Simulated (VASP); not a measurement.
ZrS:

```
Zr S
1.0
     0.00000    2.62500    2.62500
     2.62500    0.00000    2.62500
     2.62500    2.62500    0.00000
Zr S
1 1
Direct
  0.00000 0.00000 0.00000
  0.50000 0.50000 0.50000
```

```yaml
Program: VASP 6.6.1
Task: relaxation of cell and atoms
Functional: PBEsol
Potentials_or_basis: VASP PAW PBE potentials, release 64 (Zr_sv, S)
Cutoff: 600 eV
k_mesh: 4 × 4 × 4
Occupations: gaussian, width 0.1 eV
Spin: no spin polarisation
```

At the start: pressure -6.6 GPa; volume 18.09 Å³/atom.

Where does the relaxation end?

Over 4 steps the energy falls by 19.2 meV/atom and the volume is 17.20 Å³/atom (-4.9 %); space group Fm-3m (No. 225, to 0.05 Å).

The path:
```
step  energy change (eV)  largest force (eV/Å)  pressure (GPa)  volume (Å³)
   1              0.0000                0.0000           -6.63        36.18
   2              0.0224                0.0000           10.20        32.40
   3             -0.0383                0.0000           -0.10        34.43
   4             -0.0383                0.0000            0.05        34.40
```

Final structure:
```cif
data_structure
_symmetry_space_group_name_H-M 'P 1'
_symmetry_Int_Tables_number 1
_cell_length_a 3.6504
_cell_length_b 3.6504
_cell_length_c 3.6504
_cell_angle_alpha 60.000
_cell_angle_beta 60.000
_cell_angle_gamma 60.000
_cell_volume 34.40
loop_
_atom_site_label
_atom_site_type_symbol
_atom_site_fract_x
_atom_site_fract_y
_atom_site_fract_z
_atom_site_occupancy
Zr1 Zr 0.00000 0.00000 0.00000 1
S1 S 0.50000 0.50000 0.50000 1
```

Caveat: the k points lie up to 0.53 Å⁻¹ apart in the final cell; the PAW data sets were made with another functional, which shifts forces and pressure a little.

Time and hardware: the PBEsol cell relaxation behind this (2 atoms in its input) needed 22 s on one MPI rank of AMD EPYC 7R43 (Zen 3). The command was `mpirun -np 1 vasp_std > vasp.out`. The host was shared with other jobs, which can slow a run.

Refining the calculation:

The output of the VASP run above holds a warning:

```
Your highest band is occupied at some k-points! Unless you are
performing a calculation for an insulator or semiconductor, without
unoccupied bands, you have included TOO FEW BANDS!! Please increase
the parameter NBANDS in file INCAR to ensure that the highest band
is unoccupied at all k-points. It is always recommended to include
a few unoccupied bands to accelerate the convergence of
molecular-dynamics runs (even for insulators or semiconductors),
since the presence of unoccupied bands improves wavefunction
prediction and helps to suppress 'band-crossings'.
```

With 13 bands the highest one wasn't always empty. A run without an empty band can't tell whether further states should be occupied, and if they should, its results are off.

So the calculation was run again with this line in the INCAR, all else as before:

```
NBANDS = 19
```

The warning no longer appears.

|  | first run | second run |
| --- | --- | --- |
| relaxed volume per atom (Å³) | 17.20 | 17.20 |
| relaxed length of the first cell vector (Å) | 3.650 | 3.650 |

Here the values hardly move, which could only be known by checking.

Both runs used VASP 6.6.1, the later one in a build with local bug fixes. The second took 16 s on one core of an Intel Xeon 6975P-C, on a shared host.
